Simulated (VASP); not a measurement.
Input of a VASP 6.6.1 run:

Contents of POSCAR:

```
ScAlN2
1.0
    1.5184655389      0.8766864876      4.9153867985
   -1.5184655389      0.8766864876      4.9153867985
    0.0000000000     -1.7533729753      4.9153867985
Sc Al N
1 1 2
Direct
    1.0000000000      0.0000000000      0.0000000000
    0.5000000000      0.5000000000      0.5000000000
    0.2433103314      0.2433103314      0.2433103314
    0.7566896686      0.7566896686      0.7566896686
```

The input INCAR.step1:

```
SYSTEM = ScAlN2
ALGO     = Normal         ! electronic algorithm
EDIFF    = 1E-8           ! SCF threshold, eV
ENCUT    = 500            ! plane-wave cutoff, eV
GGA      = PS             ! functional
ISMEAR   = 0              ! smearing method
LASPH    = .TRUE.         ! aspherical terms in the spheres
LCHARG   = .FALSE.        ! write CHGCAR
LREAL    = .FALSE.        ! projectors in reciprocal space
LWAVE    = .TRUE.         ! write WAVECAR
NELM     = 100            ! most SCF steps
PREC     = Accurate       ! precision mode
SIGMA    = 0.01           ! smearing width, eV
```

INCAR.step2

```
SYSTEM = ScAlN2
ALGO     = Exact          ! electronic algorithm
EDIFF    = 1E-8           ! SCF threshold, eV
ENCUT    = 500            ! plane-wave cutoff, eV
GGA      = PS             ! functional
ISMEAR   = 0              ! smearing method
ISTART   = 1            
LASPH    = .TRUE.         ! aspherical terms in the spheres
LCHARG   = .FALSE.        ! write CHGCAR
LOPTICS  = .TRUE.         ! frequency-dependent dielectric function
LREAL    = .FALSE.        ! projectors in reciprocal space
LWAVE    = .TRUE.         ! write WAVECAR
NBANDS   = 114            ! bands
NELM     = 1              ! most SCF steps
PREC     = Accurate       ! precision mode
SIGMA    = 0.01           ! smearing width, eV
```

INCAR.step3

```
SYSTEM = ScAlN2
ALGO     = EVGW0          ! electronic algorithm
EDIFF    = 1E-8           ! SCF threshold, eV
ENCUT    = 500            ! plane-wave cutoff, eV
ENCUTGW  = 60.0           ! cutoff of the response function
GGA      = PS             ! functional
ISMEAR   = 0              ! smearing method
ISTART   = 1            
LASPH    = .TRUE.         ! aspherical terms in the spheres
LCHARG   = .FALSE.        ! write CHGCAR
LREAL    = .FALSE.        ! projectors in reciprocal space
LWAVE    = .FALSE.        ! write WAVECAR
NBANDS   = 114            ! bands
NBANDSGW = 20           
NELMGW   = 1            
NOMEGA   = 48             ! frequency points
PREC     = Accurate       ! precision mode
PRECFOCK = Fast         
SIGMA    = 0.01           ! smearing width, eV
```

KPOINTS

```
k-points
0
G
  4 4 4
  0 0 0
```

Potentials or basis: VASP PAW PBE potentials, release 64 (Sc_sv_GW, Al_GW, N_GW).

The run is started by

```bash
$ cat potpaw_PBE.64/Sc_sv_GW/POTCAR potpaw_PBE.64/Al_GW/POTCAR potpaw_PBE.64/N_GW/POTCAR > POTCAR
$ cp INCAR.step1 INCAR
$ mpirun -np 1 vasp_std > vasp.out
$ cp INCAR.step2 INCAR
$ mpirun -np 1 vasp_std > vasp.out
$ cp INCAR.step3 INCAR
$ mpirun -np 1 vasp_std > vasp.out
```

Problem. Predict the quasiparticle gap.

Solution. 1.76 eV.

Problem. What does it give for the least direct quasiparticle gap?

Solution. 3.87 eV.

Problem. Predict the band gap on the k mesh, mean-field level.

Solution. 0.65 eV, indirect (least direct gap 2.50 eV).

Caveat: the k points lie up to 0.61 Å⁻¹ apart; screening cutoff and mesh are small and nothing is extrapolated, so the quasiparticle values aren't converged. A k mesh can miss the band edges.

The VASP run behind this (4 atoms in its input) took 11 min of wall time on one MPI rank of AMD EPYC 9R45 (Zen 5). The host was shared with other jobs.

Checking the settings:

There is a warning in the output of the VASP run above:

```
Automatic setting of frequency mesh for GW failed. Frequency mesh
properly not suitable for determining QP energies. Consider
increasing number of kpoints.
```

The frequency grid, with NOMEGA = 48 and OMEGAMAX left to VASP, is too coarse for a Kohn–Sham gap of 0.65 eV. The warning speaks of k-points, but it appears when OMEGAMAX/NOMEGA is more than about half the Kohn–Sham gap, and a denser frequency grid ends it on the same k mesh.

So the calculation was run again with these lines in the INCAR, and nothing else changed:

```
NOMEGA = 112
OMEGAMAX = 30
```

The warning no longer appears. A third run, with NOMEGA = 208, tests whether that is enough.

|  | first run | second run | third run |
| --- | --- | --- | --- |
| quasiparticle gap (eV) | 1.76 | 1.67 | 1.66 |
| least direct quasiparticle gap (eV) | 3.87 | 3.76 | 3.75 |

The coarse grid made the gap 0.09 eV wider than the second run's. Refining further moves it by only 0.01 eV, so about 1.66 eV is the value to keep from these settings. The k mesh, the bands and the response cutoff are unchanged, so this says nothing about their convergence.

All runs used VASP 6.6.1, the later ones in a build with local bug fixes that don't change this comparison. The second took 15 min on one core of an Intel Xeon Platinum 8259CL, on a shared host.
